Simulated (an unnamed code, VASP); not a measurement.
# Cross-check of Mo2C between VASP and the unnamed code, part 2 of 2

Wanted: the spread between two codes on one cell, functional and k mesh. The cell is taken from a series of runs on this material, whose earlier steps may have relaxed, scaled, displaced or heated it; both programs get it as it stands.

VASP 6.6.1 and the unnamed code.

So far: The starting structure; VASP: zone-centre phonons, PBEsol.

## 3. The unnamed code: zone-centre phonons, PBEsol

Level of this step: the unnamed code beside VASP: Kohn-Sham DFT, plane waves, PBEsol (unnamed code).

The unnamed code runs on its PAW soft_1 files.

The same cell, functional, mesh and smearing now go to the unnamed code, which takes its cutoff from its data sets.

input.yaml

```yaml
crystal:
  lattice:
    - [2.959898927, 0.0, 0.0]
    - [-1.4799494635, 2.6402480933, 0.0]
    - [0.0, 0.0, 28.6]
  atoms:
    - { symbol: C, position: [0.0, 0.0, 0.3496503497] }
    - { symbol: Mo, position: [0.3340270786, 0.6680541572, 0.3892112634] }
    - { symbol: Mo, position: [0.6659729214, 0.3319458428, 0.3100894359] }
  periodic: [true, true, false]
kpoints:
  mp_grid: { grid: [18, 18, 1] }
hamiltonian:
  xc: pbesol
  pseudopotentials: { kind: paw, paw: { folder: soft_1 }, xc_functional: pbe }
scf:
  occupations: { method: methfessel_paxton, width: 0.2 }
output:
  eigenvalues: true
phonons:
  method: dfpt
```

Launch:

```console
$ dft run input.yaml --threads 4 --pin off --max-ram 16384MiB --backend cpu --events-out ev --progress --plain --runs-dir out
```

Numbers of over 12 decimals in the logs are rounded to 6 here.

The program printed:

```text
Warning: crystal.symmetry: narrowed to the stabiliser of the run's FFT grids — unitary ops 4 → 2. A phonons.method: dfpt run fills in the rows of the dynamical matrix that it does not solve by its symmetry operations, which is exact only for operations that map its FFT grids onto themselves: filled in by any other, the frequencies could depend on the order in which like atoms are typed, or, by more than the grids' own error, on where the crystal sits among the grids' points. Excluded: 2 operations. The run can therefore solve more perturbations, solve them on more k-points, or both, and cost more. [rest of the remark cut]
Engine: dft, aarch64-unknown-linux-gnu
Pseudopotentials: kind: paw
Pseudopotential: C, paw, valence charge 4, recommended cutoff 420 eV (normal), soft_1/C.paw
Pseudopotential: Mo, paw, valence charge 14, recommended cutoff 420 eV (normal), soft_1/Mo.paw
Functional definition: PBEsol
  exchange = pbesol_x
  correlation = pbesol_c
Crystal: 3 atoms, lattice volume = 223.505 Å³
Basis set: ecut = 420 eV, 4283 PW (Γ), exchange–correlation on 48×48×384 points (8 copies of the dense FFT grid, shifted against one another)
Bands: 20, of which v1, the nominal top of the filled ones, is band 16 counted from 1 (15 counted from 0)
Symmetry: 4 space group operations
k-points: 91 of 324 (irreducible under 2 space group operations, time reversal used)
Non-local potential: C, projectors of the file, l = 0: 2, l = 1: 2, l = 2: 1
Non-local potential: Mo, projectors of the file, l = 0: 3, l = 1: 2, l = 2: 2, l = 3: 1
PAW form: soft (Blöchl's): semilocal exchange-correlation on the pseudo side does not see the compensation charge
PAW frozen core: C, regenerated for the run's functional, and the local potential with it (the file was generated under x = pbe(κ = 0.804, μ = 0.219515), c = pbe(β = 0.066725))
PAW frozen core: Mo, regenerated for the run's functional, and the local potential with it (the file was generated under x = pbe(κ = 0.804, μ = 0.219515), c = pbe(β = 0.066725))
PAW one-centre angular grid: C, 110 points (default); XC on 64 Gauss nodes
PAW one-centre angular grid: Mo, 590 points (default); XC on 64 Gauss nodes
Initial density: superposition of atomic densities (neutral atoms: chi_scale 0, normalization atom)
Initial wavefunctions: pseudopotential atomic-orbital guess
Functional: x = pbesol(κ = 0.804, μ = 0.123457), c = pbesol(β = 0.046)
SCF iter   1: F=—  HF=-10044.292027 eV  |F-HF|=—  |Δ(HF+E_count)|=         —  Δρ=7.08e-2  dr2=2.23e1  ethr=3.10e-3  ⟨swp⟩=11.8  Hψ=33295  notcnv=0
automatic band count: the SCF goes on with 24 bands, as 20 were too few: they end inside the smearing window of the response
preconditioner: auto → LDOS  [metal: Δε(μ)=0.005 eV  Ē_g=9.210 eV  σ=0.200 eV  W_gap=0.02  n_scr=16 (ndim 8)  ℏωp=9.9 eV  f_vac=0.750  D(μ)=3.62/eV (n_scr^D=14)  β→1.0]
SCF iter   2: F=—  HF=-10039.579756 eV  |F-HF|=—  |Δ(HF+E_count)|=    4.71e0  S|Δr|=    0.00e0  Δρ=2.97e-2  dr2=2.18e0  ethr=3.10e-3  ⟨swp⟩=5.2  Hψ=7504  notcnv=0  defer=202
SCF iter   3: F=—  HF=-10039.177457 eV  |F-HF|=—  |Δ(HF+E_count)|=   4.02e-1  S|Δr|=    0.00e0  Δρ=8.41e-3  dr2=2.87e-1  ethr=3.10e-3  ⟨swp⟩=4.2  Hψ=6445  notcnv=0  defer=192
SCF iter   4: F=—  HF=-10039.100812 eV  |F-HF|=—  |Δ(HF+E_count)|=   7.66e-2  S|Δr|=    0.00e0  Δρ=2.05e-3  dr2=1.06e-2  ethr=8.98e-4  ⟨swp⟩=3.8  Hψ=5493  notcnv=0  defer=188
SCF iter   5: F=—  HF=-10039.100166 eV  |F-HF|=—  |Δ(HF+E_count)|=   6.47e-4  S|Δr|=    0.00e0  Δρ=4.36e-4  dr2=6.12e-4  ethr=3.31e-5  ⟨swp⟩=3.9  Hψ=4639  notcnv=0  defer=188
SCF iter   6: F=—  HF=-10039.100346 eV  |F-HF|=—  |Δ(HF+E_count)|=   1.81e-4  S|Δr|=    0.00e0  Δρ=1.13e-4  dr2=5.89e-5  ethr=1.91e-6  ⟨swp⟩=3.0  Hψ=3672  notcnv=0  defer=188
SCF iter   7: F=—  HF=-10039.100369 eV  |F-HF|=—  |Δ(HF+E_count)|=   2.28e-5  S|Δr|=    0.00e0  Δρ=2.95e-5  dr2=6.35e-6  ethr=1.84e-7  ⟨swp⟩=3.3  Hψ=3675  notcnv=0  defer=188
SCF iter   8: F=—  HF=-10039.100363 eV  |F-HF|=—  |Δ(HF+E_count)|=   5.76e-6  S|Δr|=    0.00e0  Δρ=1.38e-5  dr2=7.58e-7  ethr=1.98e-8  ⟨swp⟩=3.8  Hψ=4183  notcnv=0  defer=188
SCF iter   9: F=—  HF=-10039.100503 eV  |F-HF|=—  |Δ(HF+E_count)|=   1.39e-4  S|Δr|=    0.00e0  Δρ=3.92e-6  dr2=4.44e-8  ethr=2.37e-9  ⟨swp⟩=3.9  Hψ=4879  notcnv=0  defer=188
SCF iter  10: F=—  HF=-10039.100503 eV  |F-HF|=—  |Δ(HF+E_count)|=   3.99e-8  S|Δr|=    0.00e0  Δρ=8.77e-7  dr2=1.52e-9  ethr=1.39e-10  ⟨swp⟩=4.0  Hψ=4813  notcnv=0  defer=188
SCF iter  11: F=—  HF=-10039.100503 eV  |F-HF|=—  |Δ(HF+E_count)|=   4.88e-9  S|Δr|=    0.00e0  Δρ=3.18e-7  dr2=1.94e-10  ethr=4.74e-12  ⟨swp⟩=3.7  Hψ=4848  notcnv=0  defer=188
SCF iter  12: F=—  HF=-10039.100503 eV  |F-HF|=—  |Δ(HF+E_count)|=   2.56e-9  S|Δr|=    0.00e0  Δρ=4.72e-8  dr2=1.02e-11  ethr=1.00e-12  ⟨swp⟩=3.9  Hψ=4327  notcnv=0  defer=188
SCF iter  13: F=-10039.100503 eV  HF=-10039.100503 eV  |F-HF|=1.02e-10  |Δ(HF+E_count)|=   1.78e-9  S|Δr|=    0.00e0  Δρ=1.47e-8  dr2=7.13e-13  ethr=1.00e-12  ⟨swp⟩=24.7  Hψ=20603  notcnv=0
SCF 1 converged in 13 iterations: F = -10039.100503 eV  dr2 = 7.13e-13
  greatest PAW one-centre occupation: 0.999 electrons in one spin orbital (limit 2), on the Mo atom at site 2 (counted from 0), in its partial waves of l = 0
DFPT response loops at Γ: preconditioner auto → none (partly filled bands, converged f_vac=0.755); β = 0.50; Broyden in place of MSR1
SCF converged after 13 iterations
Stability not checked: this state was not tested for a lower state beside it, because cold or Methfessel-Paxton smearing, or corrected tetrahedra, fill the levels in a way that the test cannot read (fill_not_monotonic; see scf.lower_state_search)
Free energy (F): -10039.100503 eV
Harris-Foulkes:  -10039.100503 eV  (|F-HF|=1.02e-10)
Internal energy: -10039.098164 eV  (E = F + TS)
E sigma→0 (E₀):  -10039.099918 eV
Entropy (-TS):   -0.002339 eV (-0.780 meV/atom)
Fermi energy:    -4.880685 eV
Step filling:    the computed levels leave a gap of 0.0006 eV = 0.0 smearing widths at the electron count; against every level under it full and every level over it empty, smearing changes F+E_penalty+E_count by +0.230 meV and its σ→0 estimate by +0.815 meV
--- Per-component energies (eV) ---
  E_band       = -898.011890
  E_kinetic    = 930.227092
  E_local      = -70772.527654  (includes V_loc(G=0)·N_el)
  E_nonlocal   = 325.326702
  E_hartree    = 34721.072839
  E_xc         = -395.333533
  E_vxc        = -493.830266  (∫ρ·V_xc dr)
  E_paw        = -6404.715651  (= ΣΔE_a)
  E_vpaw       = -329.353665  (= ΣTr[D̂ρ^β])
  E_aug_tail   = 0.000120  (compensation charges beyond the density's cutoff)
  E_ewald      = 31556.412221
  E_core_change = 0.439700  (= ΣΔE_core)
  E_smearing   = -0.002339  (= −TS)
  E_closure    = 0.000000  (closes the sum)
  Σ components = -10039.100503   (vs F -10039.100503, Δ=0.00e0)
--- Band table (eV; the first three rows and the last of 91) ---
  k-point 0: bands = [... 12 lower, -6.7261, -6.6199, -6.2359, -5.6545, -5.6124, -4.8619, -4.7038, -3.6337, ... 4 higher]
  k-point 1: bands = [... 12 lower, -6.8269, -6.6535, -6.1790, -5.7077, -5.5580, -4.8515, -4.7246, -3.5718, ... 4 higher]
  k-point 2: bands = [... 12 lower, -7.1479, -6.6348, -6.0164, -5.9439, -5.4440, -4.7369, -4.7079, -3.3757, ... 4 higher]
  k-point 90: bands = [... 12 lower, -7.7778, -7.0645, -6.1363, -4.9797, -4.0328, -3.1967, -2.4931, -2.3005, ... 4 higher]
  ° read free of the cell's end (the report's vacuum.weakly_bound_levels)
--- Phonons (Γ-DFPT): 9 representative perturbations + reference, on 91 of 324 k-points (Σ response iterations 46) ---
  ASR residual: 3.288e-5 → 0.000e0 eV/Å²; symmetrization residual: 1.399e-5 eV/Å²
  The last average, over the group as it would stand without the narrowing to the FFT grids, took up to 3.836e-6 eV/Å² of the zone centre's force constants
  ASR residual per site (eV/Å²): 2.82e-5 3.24e-5 3.29e-5
  Γ frequencies (cm⁻¹): 0.00 0.00 0.00 156.74 175.64 245.74 600.86 662.56 671.14
  non-analytic LO–TO correction: not included (Born effective charges unavailable; polar crystals: no LO–TO splitting at Γ)
```

The job ended after 1.9 min (4 threads of Arm Neoverse V2, shared host; peak memory 1.6 GiB).

Reading the cycles: dr2 is the Hartree energy of the density residual (eV), the measure of convergence; HF is the Harris–Foulkes estimate of the energy, which meets the free energy F at convergence.

## 4. Comparison

Known differences besides the potentials themselves: the unnamed code cuts the interaction across the vacuum, VASP repeats the sheet with a dipole correction (LDIPOL); the cutoff is 420 eV in the unnamed code and 600 eV in VASP; the unnamed code makes its cores anew for this functional, VASP keeps those of its PBE data sets. Total energies have different zeros and are not compared.

The two programs side by side:

```
                              quantity  unnamed   VASP  difference
frequency 1 of the sorted lists (cm⁻¹)     0.0  -567.5      +567.5
```

That frequency is where the two lists differ most. Here are all the zone-centre modes by rising frequency (cm⁻¹; imaginary ones negative). Three are rigid translations and should lie at zero:

```
program                                                         modes
 unnamed      0.0, 0.0, 0.0, 156.7, 175.6, 245.7, 600.9, 662.6, 671.1
   VASP  -567.5, -0.1, -0.1, 156.9, 176.4, 246.5, 613.0, 671.8, 720.6
```

Not compared: the zone-centre modes one by one (VASP has an acoustic mode far from zero). Where the cell holds vacuum, a pressure given here is an average over it and none of the material.

## 5. Outcome

```yaml
difference_in_frequency_1_of_the_sorted_lists_zone_centre_phonons_pbesol: 568 cm⁻¹
```

The difference in frequency 1 of the sorted lists is 568 cm⁻¹ (zone-centre phonons, PBEsol). What causes the difference of the zone-centre phonons, PBEsol pair stays open here. Such differences can come from data sets, numerical settings and the points named under the comparisons, not from the functional's error against experiment.

## Correction: the dipole correction in a response run

The run discussed here is from an earlier part, so its input isn't shown above.

The input of VASP's phonon run of Mo2C at PBEsol combines linear response (IBRION = 8) with the dipole correction (LDIPOL). VASP doesn't warn of that, but in this version the combination can spoil the modes that move atoms along the normal. The modes show it: a free slab can be moved in any direction at no cost, so three of them must be zero, yet only two lie within 10 cm⁻¹ of zero.

The rerun leaves the dipole correction out. Changes to INCAR:

```diff
-LDIPOL = .TRUE.
-IDIPOL = 3
-DIPOL = 0.5 0.5 0.35
-LVHAR = .TRUE.
-KPAR = 2
+KPAR = 8
```

KPAR shares the k points among the ranks. The runs of the test:

| run | LDIPOL |
| --- | --- |
| first run | on |
| rerun | off |
| finite displacements | on |

The modes in cm⁻¹, with imaginary ones negative and each column sorted, so that a row need not be the same vibration throughout:

| no. | first run | rerun | finite displacements | unnamed code, unchanged |
| --- | --- | --- | --- | --- |
| 1 | -567.5 | -0.1 | -0.1 | 0.0 |
| 2 | -0.1 | -0.1 | 0.0 | 0.0 |
| 3 | -0.1 | 0.0 | 0.0 | 0.0 |
| 4 | 156.9 | 156.9 | 156.8 | 156.7 |
| 5 | 176.4 | 176.4 | 176.0 | 175.6 |
| 6 | 246.5 | 246.9 | 246.8 | 245.7 |
| 7 | 613.0 | 601.2 | 601.2 | 600.9 |
| 8 | 671.8 | 663.2 | 663.2 | 662.6 |
| 9 | 720.6 | 671.8 | 671.7 | 671.1 |

Finite displacements (IBRION = 6) are an independent check, and do work with the dipole correction. Row by row, the rerun and that check differ by at most 0.4 cm⁻¹. The first run was on 2 MPI ranks of Intel Xeon Platinum 8488C (Sapphire Rapids), shared host. The new runs used another build of VASP 6.6.1, on 8 MPI ranks of AMD EPYC (Zen 3) in a virtual machine, shared host.

Row by row, the first run and the rerun differ most at no. 1 (-567.5 against -0.1 cm⁻¹) and no. 9 (720.6 against 671.8 cm⁻¹). Row by row, the rerun and the unnamed code differ by at most 1.2 cm⁻¹. These values supersede the first ones. Other numbers and conclusions above still rest on the first settings, and may be off too.

[Lines on the potential files, build, host, timing and source positions are cut from VASP's logs without a mark.]

[Logs are printed without paths, hosts, clocks, repeated set-up lines and the standing remarks that a program may print on its own settings, such as how far it seeks lower states.]

[Hosts, paths, dates, database ids (printed as entryN), source tags and the programs' standing remarks are cut or masked in the printed files.]

[VASP runs that did not converge can be left out without a line of their own.]
